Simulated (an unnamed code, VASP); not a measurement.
# Cross-check of MoSeS between VASP and the unnamed code, part 2 of 3

One calculation is typed for both programs; each brings its own data sets. How far apart do they land? The cell is taken from a series of runs on this material, whose earlier steps may have relaxed, scaled, displaced or heated it; both programs get it as it stands.

VASP 6.6.1 and the unnamed code.

So far: Starting point; the unnamed code: zone-centre phonons, PBEsol, pair 1.

## (3) VASP: zone-centre phonons, PBEsol, pair 1

Level of this step: PBEsol, no spin polarisation; plane waves and PAW (Mo_sv, S, Se) (VASP).

The same cell, functional and mesh now go to VASP, with its own data sets.

Lines of VASP's logs that name or quote its potential files are left out.

INCAR reads:

```
SYSTEM = MoSeS
PREC = Accurate
ENCUT = 500
EDIFF = 1E-08
NELM = 120
ISMEAR = 0
SIGMA = 0.01
LREAL = .FALSE.
ALGO = Normal
GGA = PS
NBANDS = 19
LASPH = .TRUE.
LORBIT = 11
LWAVE = .FALSE.
LCHARG = .FALSE.
ISIF = 2
LDIPOL = .TRUE.
IDIPOL = 3
DIPOL = 0.5 0.5 0.328
LVHAR = .TRUE.
IBRION = 8
GGA_COMPAT = .FALSE.
EFERMI = MIDGAP
NELMDL = -8
KPAR = 2
```

POSCAR reads:

```
MoSeS
1.0
    3.2031081881      0.0000000000      0.0000000000
   -1.6015540940      2.8294525232      0.0000000000
    0.0000000000      0.0000000000     30.4000000000
Mo S Se
1 1 1
Direct
    0.3341329324      0.6682658648      0.3297378379
    0.6662235133      0.3324470265      0.3795227128
    0.6663102210      0.3326204420      0.2742920809
```

KPOINTS reads:

```
Automatic mesh
0
Gamma
12 12 1
0 0 0
```

Potentials, in the order of the species: Mo_sv, S and Se (PBE family, release 64).

On the command line:

```bash
> mpirun -np 2 vasp_std
```

Numbers of over 12 decimals in the logs are rounded to 6 here.

The log of the run:

```text
[banner, memory and clock lines left out]
running    2 mpi-ranks, on    1 nodes
 distrk:  each k-point on    1 cores,    2 groups
 distr:  one band on    1 cores,    1 groups

 POSCAR found type information on POSCAR MoS Se
 POSCAR found :  3 types and       3 ions
|                                                                             |
|               ----> ADVICE to this user running VASP <----                  |
|                                                                             |
|     You enforced a specific xc type in the INCAR file but a different       |
|     [... a line on the potential file left out ...]
|     I HOPE YOU KNOW WHAT YOU ARE DOING!                                     |
|                                                                             |

 LDA part: xc-table for (Slater+PW92), standard interpolation
 POSCAR, INCAR and KPOINTS ok, starting setup
 FFT: planning ... GRIDC
 FFT: planning ... GRID_SOFT
 FFT: planning ... GRID
 WAVECAR not read
 entering main loop
       N       E                     dE             d eps       ncg     rms          rms(c)
DAV:   1     0.146586346846E+03    0.14659E+03   -0.12525E+04  2314   0.989E+02
DAV:   2    -0.107943707786E+02   -0.15738E+03   -0.15364E+03  2313   0.209E+02
DAV:   3    -0.236326299621E+02   -0.12838E+02   -0.12783E+02  2282   0.555E+01
[... 7 lines left out ...]
DAV:  11    -0.224748208501E+02    0.21635E+00   -0.12059E+00  1753   0.651E+00    0.126E+00
DAV:  12    -0.224715719587E+02    0.32489E-02   -0.49745E-02  2007   0.143E+00    0.686E-01
DAV:  13    -0.224689244615E+02    0.26475E-02   -0.11652E-02  1953   0.762E-01    0.205E-01
DAV:  14    -0.224686827443E+02    0.24172E-03   -0.19057E-03  2040   0.263E-01    0.740E-02
[...]
DAV:  24    -0.224693008574E+02   -0.79244E-05   -0.22009E-07  1795   0.114E-03    0.334E-04
DAV:  25    -0.224693049837E+02   -0.41263E-05   -0.11284E-07  1721   0.891E-04    0.306E-04
DAV:  26    -0.224693067613E+02   -0.17776E-05   -0.34873E-08  1769   0.451E-04    0.206E-04
DAV:  27    -0.224693076618E+02   -0.90057E-06   -0.10218E-08  1727   0.238E-04    0.119E-04
DAV:  28    -0.224693079615E+02   -0.29966E-06   -0.11907E-09  1592   0.161E-04    0.968E-05
DAV:  29    -0.224693080398E+02   -0.78313E-07    0.58842E-10  1266   0.696E-05    0.359E-05
DAV:  30    -0.224693080657E+02   -0.25917E-07    0.74011E-10  1156   0.426E-05    0.102E-05
DAV:  31    -0.224693080720E+02   -0.63083E-08    0.81830E-10  1141   0.197E-05
   1 F= -.22469308E+02 E0= -.22469308E+02  d E =0.000000E+00
 Linear response reoptimize wavefunctions to high precision
DAV:   1    -0.224693080740E+02   -0.19932E-08    0.82976E-10  1248   0.135E-05
DAV:   2    -0.224693080741E+02   -0.32742E-10    0.85086E-10  1138   0.398E-06
 Linear response DOF=           9
 Linear response progress:
  Degree of freedom:   1/  9
       N       E                     dE             d eps       ncg     rms          rms(c)
RMM:   1    -0.770749483768E+00   -0.77075E+00    0.37987E+00  3038   0.207E+01
RMM:   2    -0.566698265507E+00    0.20405E+00   -0.29237E-01  4215   0.368E+00    0.179E-01
RMM:   3    -0.565859034659E+00    0.83923E-03   -0.75474E-03  5704   0.566E-01    0.963E-02
RMM:   4    -0.564817720706E+00    0.10413E-02   -0.54923E-04  6499   0.179E-01    0.345E-02
RMM:   5    -0.564664266727E+00    0.15345E-03    0.18552E-05  6728   0.547E-02    0.644E-03
RMM:   6    -0.564744849341E+00   -0.80583E-04    0.22485E-05  6177   0.190E-02    0.209E-03
[...]
RMM:  11    -0.926150690305E-01   -0.11563E-06   -0.53384E-08  5079   0.476E-05    0.612E-06
RMM:  12    -0.926151107876E-01   -0.41757E-07    0.24631E-08  5372   0.402E-05    0.209E-06
RMM:  13    -0.926151163602E-01   -0.55726E-08    0.15162E-08  5175   0.360E-05    0.781E-07
 first order change of Fermi-energy  -0.30678E-03
 force on displaced ion       2 direction 1 :  -9.732  -0.001   0.001
 Linear response progress:
  Degree of freedom:   5/  9
       N       E                     dE             d eps       ncg     rms          rms(c)
RMM:   1    -0.108163258117E+00   -0.10816E+00   -0.12713E-01  4017   0.176E+00
RMM:   2    -0.928321583782E-01    0.15331E-01   -0.12478E-02  2701   0.555E-01    0.128E-01
RMM:   3    -0.931861144516E-01   -0.35396E-03   -0.47105E-04  2766   0.125E-01    0.727E-02
RMM:   4    -0.934250925663E-01   -0.23898E-03   -0.69314E-05  2852   0.497E-02    0.147E-02
RMM:   5    -0.934089650251E-01    0.16128E-04   -0.52969E-06  2855   0.130E-02    0.790E-03
RMM:   6    -0.933945578370E-01    0.14407E-04   -0.10596E-06  2645   0.662E-03    0.331E-03
RMM:   7    -0.933898798126E-01    0.46780E-05   -0.17629E-07  2980   0.246E-03    0.155E-03
RMM:   8    -0.933974110935E-01   -0.75313E-05   -0.54635E-08  2798   0.116E-03    0.380E-04
[...]
RMM:   7    -0.144954723568E+00   -0.12545E-03   -0.20957E-05  2995   0.190E-02    0.884E-03
RMM:   8    -0.145073906638E+00   -0.11918E-03   -0.50940E-06  2698   0.881E-03    0.260E-03
RMM:   9    -0.145097945228E+00   -0.24039E-04   -0.78728E-07  2648   0.332E-03    0.204E-03
RMM:  10    -0.145186561821E+00   -0.88617E-04   -0.31374E-06  2775   0.502E-03    0.991E-04
RMM:  11    -0.145199406329E+00   -0.12845E-04   -0.40232E-07  2774   0.160E-03    0.444E-04
RMM:  12    -0.145213394396E+00   -0.13988E-04   -0.82372E-07  2874   0.153E-03    0.284E-04
RMM:  13    -0.145216567387E+00   -0.31730E-05   -0.96745E-07  2986   0.108E-03    0.175E-04
RMM:  14    -0.145218702061E+00   -0.21347E-05   -0.10291E-06  2917   0.577E-04    0.894E-05
[...]
RMM:  19    -0.145213881627E+00    0.34974E-06    0.81285E-09  3045   0.637E-05    0.396E-06
RMM:  20    -0.145213778611E+00    0.10302E-06    0.12055E-09  2946   0.537E-05    0.126E-06
RMM:  21    -0.145213790231E+00   -0.11620E-07   -0.15990E-08  2864   0.456E-05    0.756E-07
RMM:  22    -0.145213816649E+00   -0.26417E-07   -0.12989E-08  2947   0.447E-05    0.776E-07
RMM:  23    -0.145213870596E+00   -0.53948E-07   -0.35890E-08  2912   0.432E-05    0.609E-07
RMM:  24    -0.145213906435E+00   -0.35838E-07    0.67760E-09  3018   0.428E-05    0.480E-07
RMM:  25    -0.145213938723E+00   -0.32289E-07   -0.17194E-08  3002   0.427E-05    0.195E-07
RMM:  26    -0.145213943293E+00   -0.45701E-08    0.13365E-08  2783   0.423E-05    0.132E-07
 first order change of Fermi-energy  -0.34705E+00
 force on displaced ion       2 direction 3 :   0.000   0.302  -9.857
 Linear response progress:
  Degree of freedom:   7/  9
       N       E                     dE             d eps       ncg     rms          rms(c)
RMM:   1    -0.743017015363E-01   -0.74302E-01   -0.20277E-02  6909   0.126E+00
RMM:   2    -0.680707275998E-01    0.62310E-02   -0.67783E-03  4692   0.371E-01    0.873E-02
RMM:   3    -0.682149874134E-01   -0.14426E-03   -0.53954E-04  4910   0.775E-02    0.522E-02
RMM:   4    -0.683604050165E-01   -0.14542E-03   -0.68363E-05  4912   0.419E-02    0.650E-03
RMM:   5    -0.683390036568E-01    0.21401E-04   -0.34270E-06  5160   0.949E-03    0.216E-03
RMM:   6    -0.683349927016E-01    0.40110E-05    0.30170E-07  5407   0.283E-03    0.665E-04
RMM:   7    -0.683368969418E-01   -0.19042E-05   -0.23780E-08  5010   0.654E-04    0.111E-04
RMM:   8    -0.683371995081E-01   -0.30257E-06   -0.10719E-08  5481   0.189E-04    0.466E-05
RMM:   9    -0.683372391601E-01   -0.39652E-07    0.26483E-08  5065   0.689E-05    0.269E-05
RMM:  10    -0.683372733081E-01   -0.34148E-07   -0.25976E-09  5039   0.488E-05    0.544E-06
RMM:  11    -0.683372801044E-01   -0.67964E-08   -0.38621E-10  5426   0.295E-05    0.199E-06
 first order change of Fermi-energy  -0.29819E-03
 force on displaced ion       3 direction 1 :  -8.701  -0.001  -0.000
 Linear response progress:
  Degree of freedom:   8/  9
       N       E                     dE             d eps       ncg     rms          rms(c)
RMM:   1    -0.753188969326E-01   -0.75319E-01   -0.21056E-02  3972   0.126E+00
RMM:   2    -0.688299009312E-01    0.64890E-02   -0.68804E-03  2707   0.374E-01    0.878E-02
RMM:   3    -0.689708659456E-01   -0.14097E-03   -0.54441E-04  2842   0.783E-02    0.526E-02
RMM:   4    -0.691212685455E-01   -0.15040E-03   -0.68211E-05  2858   0.430E-02    0.743E-03
RMM:   5    -0.691041020355E-01    0.17167E-04   -0.63851E-06  2809   0.109E-02    0.444E-03
RMM:   6    -0.690949987991E-01    0.91032E-05   -0.88247E-07  2740   0.546E-03    0.117E-03
RMM:   7    -0.690947137272E-01    0.28507E-06   -0.13684E-07  3098   0.189E-03    0.509E-04
RMM:   8    -0.690968172095E-01   -0.21035E-05   -0.48312E-08  3003   0.589E-04    0.153E-04
RMM:   9    -0.690968359937E-01   -0.18784E-07   -0.21008E-08  2985   0.151E-04    0.410E-05
RMM:  10    -0.690967345984E-01    0.10140E-06    0.11565E-08  3152   0.652E-05    0.183E-05
RMM:  11    -0.690967278791E-01    0.67193E-08   -0.28878E-09  2871   0.420E-05    0.625E-06
 first order change of Fermi-energy  -0.28739E-01
 force on displaced ion       3 direction 2 :  -0.000  -8.530  -0.252
 Linear response progress:
  Degree of freedom:   9/  9
       N       E                     dE             d eps       ncg     rms          rms(c)
RMM:   1    -0.161699186846E+00   -0.16170E+00   -0.10541E-01  4227   0.186E+00
RMM:   2    -0.127635469030E+00    0.34064E-01   -0.19523E-02  2796   0.645E-01    0.323E-01
RMM:   3    -0.123446170646E+00    0.41893E-02   -0.18920E-02  2829   0.413E-01    0.238E-01
[... 8 lines left out ...]
RMM:  12    -0.122332377613E+00   -0.21300E-05   -0.28230E-07  2899   0.107E-03    0.281E-04
RMM:  13    -0.122341380107E+00   -0.90025E-05   -0.24239E-07  2947   0.962E-04    0.134E-04
RMM:  14    -0.122341815763E+00   -0.43566E-06   -0.20277E-07  3023   0.670E-04    0.164E-04
[...]
RMM:  20    -0.122337052852E+00    0.15998E-06    0.15467E-08  2991   0.438E-05    0.315E-06
RMM:  21    -0.122337081177E+00   -0.28324E-07   -0.86980E-10  2831   0.262E-05    0.163E-06
RMM:  22    -0.122337123027E+00   -0.41850E-07    0.16868E-08  2952   0.268E-05    0.103E-06
RMM:  23    -0.122337163400E+00   -0.40373E-07   -0.92133E-09  2785   0.240E-05    0.720E-07
RMM:  24    -0.122337220323E+00   -0.56923E-07    0.51492E-09  2894   0.242E-05    0.102E-06
RMM:  25    -0.122337248712E+00   -0.28389E-07   -0.79457E-09  2863   0.234E-05    0.310E-07
RMM:  26    -0.122337261671E+00   -0.12959E-07    0.45346E-09  2747   0.231E-05    0.114E-07
RMM:  27    -0.122337266881E+00   -0.52103E-08    0.74155E-09  2742   0.231E-05    0.537E-08
 first order change of Fermi-energy  -0.75745E+00
 force on displaced ion       3 direction 3 :  -0.000  -0.254  -8.902
 Linear response finished
```

OUTCAR, selected parts (step 3):

```text
ion  position               nearest neighbor table
   1  0.334  0.668  0.330-   2 2.40   2 2.40   2 2.41   3 2.51   3 2.51   3 2.52
   2  0.666  0.332  0.380-   1 2.40   1 2.40   1 2.41
   3  0.666  0.333  0.274-   1 2.51   1 2.51   1 2.52

  LATTYP: Found a base centered orthorhombic cell.
 ALAT       =     3.2031081881
 B/A-ratio  =     1.7666918237
 C/A-ratio  =     9.4907815206

 Subroutine GETGRP returns: Found  2 space group operations
 (whereof  2 operations were pure point group operations)

The static configuration has the point symmetry C_1h.

 Found     43 irreducible k-points:

   k-points           NKPTS =     43   k-points in BZ     NKDIM =     43   number of bands    NBANDS=     19

   dimension x,y,z NGX =    24 NGY =   24 NGZ =  224
   dimension x,y,z NGXF=    48 NGYF=   48 NGZF=  448

   ENCUT  =  500.0 eV  36.75 Ry    6.06 a.u.   5.84  5.93 55.43*2*pi/ulx,y,z

   NELECT =      26.0000    total number of electrons

 k-points in reciprocal lattice and weights: Automatic mesh
   0.00000000  0.00000000  0.00000000       0.007
   0.08333333  0.00000000  0.00000000       0.028
   0.16666667  0.00000000  0.00000000       0.028
   0.25000000  0.00000000  0.00000000       0.028
   0.33333333  0.00000000  0.00000000       0.028
   0.41666667 -0.00000000  0.00000000       0.028
   0.50000000  0.00000000  0.00000000       0.014
   0.00000000  0.08333333  0.00000000       0.014
   0.08333333  0.08333333  0.00000000       0.028
[...]
0.16666667  0.41666667  0.00000000       0.014
   0.00000000  0.50000000  0.00000000       0.007

 dipolmoment           0.000000      0.000000      0.034888 electrons x Angstroem

 average (electrostatic) potential at core
       1 -84.4760       2 -94.4044       3 -61.0976

  Total       -0.2548297     -1.3214131      0.0705943     -0.0000000      0.0019342      0.0000000
  in kB       -1.4818799     -7.6842516      0.4105183     -0.0000000      0.0112476      0.0000000
  external PRESSURE =      -2.9185378 kB  Pullay stress =       0.0000000 kB

  energy-cutoff  :      500.00
  volume of cell :      275.52
      direct lattice vectors                 reciprocal lattice vectors
     3.203108188  0.000000000  0.000000000     0.312196761  0.176712631  0.000000000
    -1.601554094  2.829452523  0.000000000     0.000000000  0.353425262  0.000000000
     0.000000000  0.000000000 30.400000000     0.000000000  0.000000000  0.032894737

 POSITION                                       TOTAL-FORCE (eV/Angst)
 -----------------------------------------------------------------------------------
      0.00000      1.89083     10.02403         0.000000      0.000760      0.041565
      1.60155      0.94064     11.53749         0.000000      0.000197      0.004951
      1.60155      0.94113      8.33848        -0.000000     -0.000957     -0.046516
 -----------------------------------------------------------------------------------
    total drift:                               -0.000000      0.000016     -0.000195

 Eigenvectors and eigenvalues of the dynamical matrix
 ----------------------------------------------------

   1 f  =   14.021557 THz    88.100043 2PiTHz  467.708807 cm-1    57.988475 meV
             X         Y         Z           dx          dy          dz
      0.000000  1.890827 10.024030    -0.000000   -0.010000    0.876198
      1.601554  0.940643 11.537490     0.000000    0.022544   -0.470076
      1.601554  0.941134  8.338479     0.000000   -0.003366   -0.103372

   2 f  =   10.568774 THz    66.405564 2PiTHz  352.536348 cm-1    43.708917 meV
             X         Y         Z           dx          dy          dz
      0.000000  1.890827 10.024030     0.623203    0.000000    0.000000
      1.601554  0.940643 11.537490    -0.754231   -0.000000    0.000000
      1.601554  0.941134  8.338479    -0.206771   -0.000000   -0.000000

   3 f  =   10.446687 THz    65.638473 2PiTHz  348.463982 cm-1    43.204008 meV
             X         Y         Z           dx          dy          dz
      0.000000  1.890827 10.024030    -0.000000    0.621635    0.043252
      1.601554  0.940643 11.537490     0.000000   -0.751454    0.043862
      1.601554  0.941134  8.338479     0.000000   -0.206341   -0.050152

   4 f  =    9.343995 THz    58.710053 2PiTHz  311.682129 cm-1    38.643641 meV
             X         Y         Z           dx          dy          dz
      0.000000  1.890827 10.024030     0.000000   -0.044139    0.282143
      1.601554  0.940643 11.537490    -0.000000    0.061671    0.678032
      1.601554  0.941134  8.338479    -0.000000    0.009615   -0.674406

   5 f  =    6.202994 THz    38.974559 2PiTHz  206.909601 cm-1    25.653509 meV
             X         Y         Z           dx          dy          dz
      0.000000  1.890827 10.024030    -0.384487   -0.000000    0.000000
      1.601554  0.940643 11.537490    -0.525718   -0.000000    0.000000
      1.601554  0.941134  8.338479     0.758808    0.000000    0.000000

   6 f  =    6.147413 THz    38.625333 2PiTHz  205.055616 cm-1    25.423645 meV
             X         Y         Z           dx          dy          dz
      0.000000  1.890827 10.024030     0.000000   -0.384898    0.015462
      1.601554  0.940643 11.537490     0.000000   -0.525492    0.006225
      1.601554  0.941134  8.338479    -0.000000    0.758574    0.000680

   7 f/i=    0.002650 THz     0.016652 2PiTHz    0.088402 cm-1     0.010960 meV
             X         Y         Z           dx          dy          dz
      0.000000  1.890827 10.024030    -0.000000   -0.680716    0.000019
      1.601554  0.940643 11.537490    -0.000000   -0.393425    0.000102
      1.601554  0.941134  8.338479    -0.000000   -0.617934   -0.000123

   8 f/i=    0.003028 THz     0.019026 2PiTHz    0.101004 cm-1     0.012523 meV
             X         Y         Z           dx          dy          dz
      0.000000  1.890827 10.024030     0.681020   -0.000000    0.000000
      1.601554  0.940643 11.537490     0.393391   -0.000000    0.000000
      1.601554  0.941134  8.338479     0.617621   -0.000000   -0.000000

   9 f/i=    5.226843 THz    32.841225 2PiTHz  174.348726 cm-1    21.616477 meV
             X         Y         Z           dx          dy          dz
      0.000000  1.890827 10.024030    -0.000000   -0.000757   -0.388024
      1.601554  0.940643 11.537490    -0.000000   -0.008972   -0.563328
      1.601554  0.941134  8.338479     0.000000    0.006587   -0.729366

 ELASTIC MODULI CONTR FROM IONIC RELAXATION (kBar)
 Direction    XX          YY          ZZ          XY          YZ          ZX
 --------------------------------------------------------------------------------
 XX         -81.9529    -62.4464   -193.8617     -0.0000      3.2522      0.0000
 YY         -62.4464    -84.8787   -199.9973     -0.0000     -0.2867     -0.0000
 ZZ        -193.8617   -199.9973   -544.7764     -0.0000      1.0666      0.0000
 XY          -0.0000     -0.0000     -0.0000    -12.0937     -0.0000      2.7810
 YZ           3.2522     -0.2867      1.0666     -0.0000   -270.7893     -0.0000
 ZX           0.0000     -0.0000      0.0000      2.7810     -0.0000   -236.8186
 --------------------------------------------------------------------------------

 vacuum level on the upper side and lower side of the slab         2.832         2.136
```

This run has no spin polarisation, so a moment on Mo, if there is one, isn't seen. The gap is read on the k-mesh alone, so it is an upper bound where the band edges lie off the mesh. Energies printed during the response cycles are not total energies of the cell. The PAW data sets were made with PBE, which is usual practice but a small mismatch for other functionals.

## (4) Side by side

Known differences besides the potentials themselves: fixed occupations in the unnamed code, narrow Gaussian smearing in VASP; the unnamed code cuts the interaction across the vacuum, VASP repeats the sheet with a dipole correction (LDIPOL); the data sets hold 36 valence electrons in the unnamed code (on its PAW soft_1 files) and 26 in VASP; the cutoff is 420 eV in the unnamed code and 500 eV in VASP; the unnamed code makes its cores anew for this functional, VASP keeps those of its PBE data sets. Total energies have different zeros and are not compared.

Both answers:

```csv
quantity,unnamed code,VASP,difference
frequency 1 of the sorted lists (cm⁻¹),0.0,-174.3,+174.3
```

That frequency is where the two lists differ most. Here are all the zone-centre modes by rising frequency (cm⁻¹; imaginary ones negative). Three are rigid translations and should lie at zero:

```csv
program,modes
unnamed code,"0.0, 0.0, 0.0, 204.6, 206.5, 290.2, 348.3, 352.7, 437.9"
VASP,"-174.3, -0.1, -0.1, 205.1, 206.9, 311.7, 348.5, 352.5, 467.7"
```

Not compared: the zone-centre modes one by one (VASP has an acoustic mode far from zero). Where the cell holds vacuum, a pressure given here is an average over it and none of the material.

## Correction: the dipole correction in a response run

The input of VASP's phonon run in step 3 combines linear response (IBRION = 8) with the dipole correction (LDIPOL). VASP doesn't warn of that, but in this version the combination can spoil the modes that move atoms along the normal. The modes show it: a free slab can be moved in any direction at no cost, so three of them must be zero, yet only two lie within 10 cm⁻¹ of zero.

The rerun leaves the dipole correction out. Changes to INCAR:

```diff
-LDIPOL = .TRUE.
-IDIPOL = 3
-DIPOL = 0.5 0.5 0.328
-LVHAR = .TRUE.
-KPAR = 2
+KPAR = 16
```

KPAR shares the k points among the ranks. The runs of the test:

| run | LDIPOL |
| --- | --- |
| first run | on |
| rerun | off |
| finite displacements | on |

The modes in cm⁻¹, with imaginary ones negative and each column sorted, so that a row need not be the same vibration throughout:

| no. | first run | rerun | finite displacements | unnamed code, unchanged |
| --- | --- | --- | --- | --- |
| 1 | -174.3 | -0.1 | -0.1 | 0.0 |
| 2 | -0.1 | -0.1 | -0.1 | 0.0 |
| 3 | -0.1 | -0.1 | 0.0 | 0.0 |
| 4 | 205.1 | 205.0 | 204.9 | 204.6 |
| 5 | 206.9 | 206.9 | 206.9 | 206.5 |
| 6 | 311.7 | 291.4 | 291.3 | 290.2 |
| 7 | 348.5 | 348.2 | 348.1 | 348.3 |
| 8 | 352.5 | 352.6 | 352.5 | 352.7 |
| 9 | 467.7 | 437.9 | 437.9 | 437.9 |

Finite displacements (IBRION = 6) are an independent check, and do work with the dipole correction. Row by row, the rerun and that check differ by at most 0.1 cm⁻¹. The first run was on 2 MPI ranks of AMD EPYC 7R43 (Zen 3), shared host. The new runs used another build of VASP 6.6.1, on 16 MPI ranks of AMD EPYC (Zen 4) in a virtual machine, shared host.

Row by row, the first run and the rerun differ most at no. 1 (-174.3 against -0.1 cm⁻¹), no. 6 (311.7 against 291.4 cm⁻¹) and no. 9 (467.7 against 437.9 cm⁻¹). Row by row, the rerun and the unnamed code differ by at most 1.2 cm⁻¹. The new values replace the first ones. The other numbers above are still those of the first settings.

(Continued in part 3 of 3.)

[Lines on the potential files, build, host, timing and source positions are cut from VASP's logs without a mark.]

[Logs are printed without paths, hosts, clocks, repeated set-up lines and the standing remarks that a program may print on its own settings, such as how far it seeks lower states.]

[Hosts, paths, dates, database ids (printed as entryN), source tags and the programs' standing remarks are cut or masked in the printed files.]

[VASP runs that did not converge can be left out without a line of their own.]
